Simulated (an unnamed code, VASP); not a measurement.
## Cross-check of SrNiF6 between VASP and the unnamed code

Wanted: the spread between two codes on one cell, functional and k mesh. The cell is taken from a series of runs on this material, whose earlier steps may have relaxed, scaled, displaced or heated it; both programs get it as it stands.

Method: plane waves, with VASP 6.6.1 beside it; G0W0 gap at LDA, in the unnamed code.

In doubt: one-shot GW on d or f shells is unsure (step 3), so the values of those runs are not to be relied on.

## (1) The starting structure

It takes space group R-3m (No. 166, trigonal). The conventional cell has a = 7.074 Å, b = 7.074 Å, c = 6.656 Å, α = 90.00°, β = 90.00°, γ = 120.00°. Sr has 12 F at 2.61 to 2.72 Å nearest. Ni has 6 F at 1.80 Å nearest. Nearest to F lie 1 Ni at 1.80 Å and 2 Sr at 2.61 to 2.72 Å. Farther neighbours and most contacts between anions are not listed.

As a file:

```xyz
8
Lattice="3.5370 2.0421 2.2187 -3.5370 2.0421 2.2187 0.0000 -4.0842 2.2187" Properties=species:S:1:pos:R:3 pbc="T T T"
Sr    0.0000    0.0000    3.3280
Ni    0.0000    0.0000    0.0000
F    -2.2637    1.3069    3.2570
F     0.0000   -2.6139    3.2570
F     2.2637    1.3069    3.2570
F     2.2637   -1.3069    3.3990
F    -2.2637   -1.3069    3.3990
F     0.0000    2.6139    3.3990
```

## (2) VASP: G0W0 gap, LDA

Quasiparticle shifts depend on high empty states and on the cores, so they are the hardest test of two PAW sets.

Lines of VASP's logs that name or quote its potential files are left out.

The run reads the wave functions of an earlier VASP run, which isn't shown here.

INCAR reads:

```
SYSTEM = SrNiF6
PREC = Accurate
ENCUT = 520
ISMEAR = 0
SIGMA = 0.01
LREAL = .FALSE.
GGA = CA
NBANDS = 98
LASPH = .TRUE.
ALGO = EVGW0
NELMGW = 1
ENCUTGW = 114.29
NOMEGA = 64
PRECFOCK = Fast
NBANDSGW = 43
LWAVE = .FALSE.
LCHARG = .FALSE.
```

POSCAR reads:

```
SrNiF6
1.0
    3.5370000000      2.0420879021      2.2186666667
   -3.5370000000      2.0420879021      2.2186666667
    0.0000000000     -4.0841758042      2.2186666667
Sr Ni F
1 1 6
Direct
    0.5000000000      0.5000000000      0.5000000000
    0.0000000000      0.0000000000      0.0000000000
    0.2760000000      0.9160000000      0.2760000000
    0.2760000000      0.2760000000      0.9160000000
    0.9160000000      0.2760000000      0.2760000000
    0.7240000000      0.0840000000      0.7240000000
    0.0840000000      0.7240000000      0.7240000000
    0.7240000000      0.7240000000      0.0840000000
```

KPOINTS reads:

```
Automatic mesh
0
Gamma
2 2 2
0 0 0
```

The projector-augmented-wave data sets are Sr_sv_GW, Ni_sv_GW and F_GW (LDA family, release 64).

Run with:

```bash
$ export OMP_NUM_THREADS=3
$ mpirun -np 1 vasp_std
```

Numbers of over 12 decimals in the logs are rounded to 6 here.

Output:

```text
[banner, memory and clock lines left out]
running    1 mpi-ranks, on    1 nodes
 distrk:  each k-point on    1 cores,    1 groups
 distr:  one band on    1 cores,    1 groups
 Offloading initialized ...    1 GPUs detected
 POSCAR found type information on POSCAR SrNiF
 POSCAR found :  3 types and       8 ions
|                                                                             |
|           W    W    AA    RRRRR   N    N  II  N    N   GGGG   !!!           |
|           W    W   A  A   R    R  NN   N  II  NN   N  G    G  !!!           |
|           W    W  A    A  R    R  N N  N  II  N N  N  G       !!!           |
|           W WW W  AAAAAA  RRRRR   N  N N  II  N  N N  G  GGG   !            |
|           WW  WW  A    A  R   R   N   NN  II  N   NN  G    G                |
|           W    W  A    A  R    R  N    N  II  N    N   GGGG   !!!           |
|                                                                             |
|     The default for ENCUTGWSOFT is different in this version of VASP.       |
|     please manually set ENCUTGWSOFT =114.29 in the INCAR file.              |
|                                                                             |

 LDA part: xc-table for (Slater(with rela. corr.)+CA(PZ))
 , standard interpolation
 found WAVECAR, reading the header
 POSCAR, INCAR and KPOINTS ok, starting setup
 FFT: planning ... GRIDC
 FFT: planning ... GRID_SOFT
 FFT: planning ... GRID
 reading WAVECAR
 the WAVECAR file was read successfully
 initial charge from wavefunction

 The Fermi energy was updated, please check that it is located mid-gap
 values below the HOMO (VB) or above the LUMO (CB) will cause erroneous energies
 E-fermi :   0.7431

 calculate exact exchange contribution
 the WAVEDER file was read successfully
|                                                                             |
|           W    W    AA    RRRRR   N    N  II  N    N   GGGG   !!!           |
|           W    W   A  A   R    R  NN   N  II  NN   N  G    G  !!!           |
|           W    W  A    A  R    R  N N  N  II  N N  N  G       !!!           |
|           W WW W  AAAAAA  RRRRR   N  N N  II  N  N N  G  GGG   !            |
|           WW  WW  A    A  R   R   N   NN  II  N   NN  G    G                |
|           W    W  A    A  R    R  N    N  II  N    N   GGGG   !!!           |
|                                                                             |
|     Automatic setting of frequency mesh for GW failed. Frequency mesh       |
|     properly not suitable for determining QP energies. Consider             |
|     increasing number of kpoints.                                           |
|                                                                             |

energies w=
    0.000    0.000    1.125    0.000    2.247    0.000    3.365    0.000
    4.475    0.000    5.576    0.000    6.667    0.000    7.745    0.000
    8.810    0.000    9.861    0.000   10.898    0.000   11.921    0.000
   12.930    0.000   13.926    0.000   14.909    0.000   15.880    0.000
   16.842    0.000   17.794    0.000   18.739    0.000   19.678    0.000
   20.613    0.000   21.546    0.000   22.478    0.000   23.413    0.000
   24.351    0.000   25.295    0.000   26.248    0.000   27.212    0.000
   28.191    0.000   29.186    0.000   30.201    0.000   31.241    0.000
   32.307    0.000   33.405    0.000   34.540    0.000   35.716    0.000
   36.940    0.000   38.217    0.000   39.555    0.000   40.963    0.000
   42.450    0.000   44.027    0.000   45.708    0.000   47.508    0.000
   49.444    0.000   51.537    0.000   53.814    0.000   56.305    0.000
   59.047    0.000   62.087    0.000   65.482    0.000   69.304    0.000
   73.646    0.000   78.627    0.000   84.406    0.000   91.197    0.000
   99.294    0.000  109.116    0.000  121.279    0.000  136.726    0.000
  156.975    0.000  184.649    0.000  224.681    0.000  287.605    0.000
 responsefunction array rank=     268
 LDA part: xc-table for (Slater(with rela. corr.)+CA(PZ))
 , standard interpolation

 allocating  64 responsefunctions rank=   268
 shmem allocating  64 responsefunctions rank=   268
 response function shared by NCSHMEM nodes    1
 Doing            64  frequencies on each core in blocks of            64
NQ=   1    0.0000    0.0000    0.0000,
|.........|.........|.........|.........|.........|.........|.........|.........
 performed         68000 updates of chi_q(r,r)
 total number of BLAS operations         35.89 Gflops
NQ=   2    0.5000    0.0000    0.0000,
|.........|.........|.........|.........|.........|.........|.........|.........
 performed        162000 updates of chi_q(r,r)
 total number of BLAS operations         88.45 Gflops
NQ=   3    0.5000    0.5000    0.0000,
|.........|.........|.........|.........|.........|.........|.........|.........
 performed        256000 updates of chi_q(r,r)
 total number of BLAS operations        142.63 Gflops
NQ=   4    0.5000    0.5000    0.5000,
|.........|.........|.........|.........|.........|.........|.........|.........
 performed        324000 updates of chi_q(r,r)
 total number of BLAS operations        180.51 Gflops
 resolving degeneracies of screened two electron integrals

 calculate QP shifts <psi_nk| G(iteration)W_0 |psi_nk>: iteration 1
 entering main loop
```

Parts of OUTCAR (step 2):

```text
ion  position               nearest neighbor table
   1  0.500  0.500  0.500-   4 2.61   8 2.61   5 2.61   6 2.61   7 2.61   3 2.61   8 2.72   4 2.72
                             7 2.72   6 2.72   3 2.72   5 2.72
   2  0.000  0.000  0.000-   4 1.80   8 1.80   5 1.80   6 1.80   7 1.80   3 1.80
   3  0.276  0.916  0.276-   2 1.80   1 2.61   1 2.72
   4  0.276  0.276  0.916-   2 1.80   1 2.61   1 2.72
   5  0.916  0.276  0.276-   2 1.80   1 2.61   1 2.72
   6  0.724  0.084  0.724-   2 1.80   1 2.61   1 2.72
   7  0.084  0.724  0.724-   2 1.80   1 2.61   1 2.72
   8  0.724  0.724  0.084-   2 1.80   1 2.61   1 2.72

  LATTYP: Found a trigonal (rhomboedric) cell.
 ALAT       =     4.6478999320
 COS(alpha) =    -0.1582080438

 Subroutine GETGRP returns: Found 12 space group operations
 (whereof 12 operations were pure point group operations)

The static configuration has the point symmetry D_3d.

 Found      4 irreducible k-points:

   k-points           NKPTS =      4   k-points in BZ     NKDIM =      8   number of bands    NBANDS=     98

   dimension x,y,z NGX =    36 NGY =   36 NGZ =   36
   dimension x,y,z NGXF=    72 NGYF=   72 NGZF=   72

   ENCUT  =  520.0 eV  38.22 Ry    6.18 a.u.   8.64  8.64  8.64*2*pi/ulx,y,z

   NELECT =      70.0000    total number of electrons

  energy-cutoff  :      520.00
  volume of cell :       96.15
      direct lattice vectors                 reciprocal lattice vectors
     3.537000000  2.042087902  2.218666667     0.141362737  0.081615814  0.150240385
    -3.537000000  2.042087902  2.218666667    -0.141362737  0.081615814  0.150240385
     0.000000000 -4.084175804  2.218666667     0.000000000 -0.163231628  0.150240385

 k-points in reciprocal lattice and weights: Automatic mesh
   0.00000000  0.00000000  0.00000000       0.125
   0.50000000  0.00000000  0.00000000       0.375
   0.50000000  0.50000000  0.00000000       0.375
   0.50000000  0.50000000  0.50000000       0.125

 E-fermi :   0.7431

 QP shifts <psi_nk| G(iteration)W_0 |psi_nk>: iteration 1
 for sc-GW calculations column KS-energies equals QP-energies in previous step
 and V_xc(KS)=  KS-energies - (<T + V_ion + V_H > + <T+V_H+V_ion>^1  + <V_x>^1)
 k-point   1 :       0.0000    0.0000    0.0000
  band No.  KS-energies  QP-energies   sigma(KS)   V_xc(KS)     V^pw_x(r,r')   Z            occupation Imag(sigma)
    ...
     32      -0.4010      -1.3219     -29.2084     -27.8943     -37.0873       0.7008       2.0000       0.8675
     33      -0.4010      -1.3219     -29.2084     -27.8943     -37.0873       0.7008       2.0000       0.8675
     34      -0.2947      -1.2268     -29.3707     -28.0446     -37.2248       0.7029       2.0000       0.8338
     35      -0.1205      -1.3114     -25.3476     -23.7082     -31.9129       0.7265       2.0000       0.7257
     36       1.2792       3.7223     -24.6639     -28.0614     -22.2718       0.7191       0.0000      -0.3908
     37       1.2792       3.7223     -24.6639     -28.0614     -22.2718       0.7191       0.0000      -0.3908
     38       7.6824       9.6916      -9.4092     -11.7766      -6.1178       0.8487       0.0000      -0.3419
     39      10.1045      12.8743     -10.5546     -13.8796      -7.3541       0.8330       0.0000      -0.4032
    ...

 k-point   2 :       0.5000    0.0000    0.0000
  band No.  KS-energies  QP-energies   sigma(KS)   V_xc(KS)     V^pw_x(r,r')   Z            occupation Imag(sigma)
    ...
     32      -0.7124      -1.8624     -24.6654     -23.0895     -31.0455       0.7298       2.0000       0.7723
     33      -0.2775      -1.2220     -29.1717     -27.8276     -36.9704       0.7026       2.0000       0.8309
     34      -0.2269      -1.2864     -27.6585     -26.1683     -35.0317       0.7109       2.0000       0.8045
     35      -0.0018      -0.9926     -28.7368     -27.3353     -36.3086       0.7069       2.0000       0.7984
     36       1.5373       4.0777     -24.9284     -28.3692     -22.5652       0.7383       0.0000      -0.4106
     37       1.7270       4.2840     -25.0214     -28.4781     -22.7202       0.7397       0.0000      -0.4168
     38       9.2271      11.8000      -9.1351     -12.1865      -5.8574       0.8432       0.0000      -0.3655
     39       9.5642      12.0453     -10.2125     -13.1726      -6.9981       0.8382       0.0000      -0.3767
    ...

 k-point   3 :       0.5000    0.5000    0.0000
  band No.  KS-energies  QP-energies   sigma(KS)   V_xc(KS)     V^pw_x(r,r')   Z            occupation Imag(sigma)
    ...
     32      -0.8513      -2.0686     -24.6676     -22.9968     -31.1098       0.7286       2.0000       0.7638
     33      -0.6188      -1.5195     -29.3629     -28.0755     -37.4723       0.6997       2.0000       0.9026
     34      -0.3904      -1.2820     -29.1707     -27.9014     -36.9256       0.7024       2.0000       0.8434
     35       0.2070      -0.8254     -28.5588     -27.1031     -36.0595       0.7093       2.0000       0.7791
     36       1.2853       3.7219     -24.7028     -28.0890     -22.3329       0.7196       0.0000      -0.3883
     37       1.7369       4.2945     -24.9341     -28.3861     -22.6557       0.7409       0.0000      -0.4139
     38       9.0424      11.6351      -9.9946     -13.0724      -6.7764       0.8424       0.0000      -0.3689
     39       9.3175      11.9039      -8.7132     -11.7783      -5.3838       0.8439       0.0000      -0.3672
    ...

 k-point   4 :       0.5000    0.5000    0.5000
  band No.  KS-energies  QP-energies   sigma(KS)   V_xc(KS)     V^pw_x(r,r')   Z            occupation Imag(sigma)
    ...
     32      -0.5457      -1.7548     -24.9474     -23.2841     -31.5685       0.7270       2.0000       0.7897
     33      -0.4738      -1.3946     -29.2798     -27.9694     -37.1987       0.7027       2.0000       0.8576
     34      -0.0098      -0.9931     -28.8660     -27.4735     -36.4701       0.7062       2.0000       0.8049
     35      -0.0098      -0.9931     -28.8660     -27.4735     -36.4701       0.7062       2.0000       0.8049
     36       1.3131       3.7668     -24.8168     -28.2262     -22.4078       0.7197       0.0000      -0.3966
     37       1.3131       3.7668     -24.8168     -28.2262     -22.4078       0.7197       0.0000      -0.3966
     38       9.1788      11.7178      -9.3514     -12.3684      -6.1621       0.8415       0.0000      -0.3604
     39       9.1788      11.7178      -9.3514     -12.3684      -6.1621       0.8415       0.0000      -0.3604
    ...
```

This run has no spin polarisation, so a moment on Ni, if there is one, isn't seen.

## Going back to the frequency grid

The log of VASP's run of step 2 holds a warning that should have been acted on:

```text
 -----------------------------------------------------------------------------
|                                                                             |
|           W    W    AA    RRRRR   N    N  II  N    N   GGGG   !!!           |
|           W    W   A  A   R    R  NN   N  II  NN   N  G    G  !!!           |
|           W    W  A    A  R    R  N N  N  II  N N  N  G       !!!           |
|           W WW W  AAAAAA  RRRRR   N  N N  II  N  N N  G  GGG   !            |
|           WW  WW  A    A  R   R   N   NN  II  N   NN  G    G                |
|           W    W  A    A  R    R  N    N  II  N    N   GGGG   !!!           |
|                                                                             |
|     Automatic setting of frequency mesh for GW failed. Frequency mesh       |
|     properly not suitable for determining QP energies. Consider             |
|     increasing number of kpoints.                                           |
|                                                                             |
 -----------------------------------------------------------------------------
```

With NOMEGA = 64 and the range left to VASP, the grid reaches 288 eV, and near 10 eV its points lie 1.04 eV apart. Its first step, 1.12 eV, is too large beside a starting gap of 1.07 eV. The warning suggests more k points, but the grid itself can be refined on the same mesh. A coarse grid also brings a wide broadening, because the default CSHIFT goes as OMEGAMAX/NOMEGA, and that shifts the quasiparticle levels.

The cure is more frequencies, with the end of the grid's dense part (OMEGAMAX) set by hand. CSHIFT is fixed as well, or the broadening would change with every grid. After a fresh ground state and empty bands, the GW step runs with these changes:

```diff
-NOMEGA = 64
+NOMEGA = 3072
+MAXMEM = 1400
+OMEGAMAX = 30
+CSHIFT = 0.2
```

MAXMEM only caps each rank's memory. Started by `mpirun -np 14 vasp_std`, it gives these band edges in OUTCAR:

```text
 k-point   3 :       0.5000    0.5000    0.0000
  band No.  KS-energies  QP-energies   sigma(KS)   V_xc(KS)     V^pw_x(r,r')   Z            occupation Imag(sigma)
    ...
     35       0.2068      -0.3429     -27.9728     -27.1043     -36.0586       0.6329       2.0000       0.1129
    ...
 k-point   1 :       0.0000    0.0000    0.0000
  band No.  KS-energies  QP-energies   sigma(KS)   V_xc(KS)     V^pw_x(r,r')   Z            occupation Imag(sigma)
    ...
     36       1.2789       3.2819     -24.8944     -28.0639     -22.2723       0.6320       0.0000      -0.0699
```

The series that tests it:

| run | NOMEGA | OMEGAMAX (eV) | CSHIFT (eV) | spacing near 10 eV (eV) | grid warning | gap (eV) |
| --- | --- | --- | --- | --- | --- | --- |
| first run | 64 | default | default | 1.04 | yes | 4.547 |
| the same again | 64 | default | default | 1.04 | yes | 4.548 |
| test | 768 | 30 | 0.4 | 0.08 | no | 3.716 |
| test | 768 | 30 | 0.2 | 0.08 | no | 3.653 |
| test | 1536 | 30 | 0.2 | 0.04 | no | 3.601 |
| rerun | 3072 | 30 | 0.2 | 0.02 | no | 3.625 |
| test | 3072 | 30 | 0.1 | 0.02 | no | 3.618 |

Doubling the grid from 1536 to 3072 points moves the gap by 24 meV, and the warning is gone. Halving the broadening from 0.4 to 0.2 eV moves it by 63 meV, and halving it again by 7 meV. So the frequency integration is still uncertain by about 0.05 eV. The first run was on 1 × NVIDIA H100 80GB HBM3 (shared with other runs) with 1 MPI rank × 3 threads of AMD EPYC 7R13 (Zen 3), shared host. The new runs used another build of VASP 6.6.1, on 14 MPI ranks of AMD EPYC (Zen 3) in a virtual machine, shared host.

The quasiparticle gap on this mesh is 3.62 eV, not 4.55 eV: the first grid put it 0.92 eV (25 %) too high. Any other number that rests on VASP's first quasiparticle levels is still that of the coarse grid. The reruns keep the bands, response cutoff and k mesh of the first, so they say nothing about convergence in those.

(Part 1 of 2 ends here.)

[Lines on the potential files, build, host, timing and source positions are cut from VASP's logs without a mark.]

[Logs are printed without paths, hosts, clocks, repeated set-up lines and the standing remarks that a program may print on its own settings, such as how far it seeks lower states.]

[Hosts, paths, dates, database ids (printed as entryN), source tags and the programs' standing remarks are cut or masked in the printed files.]
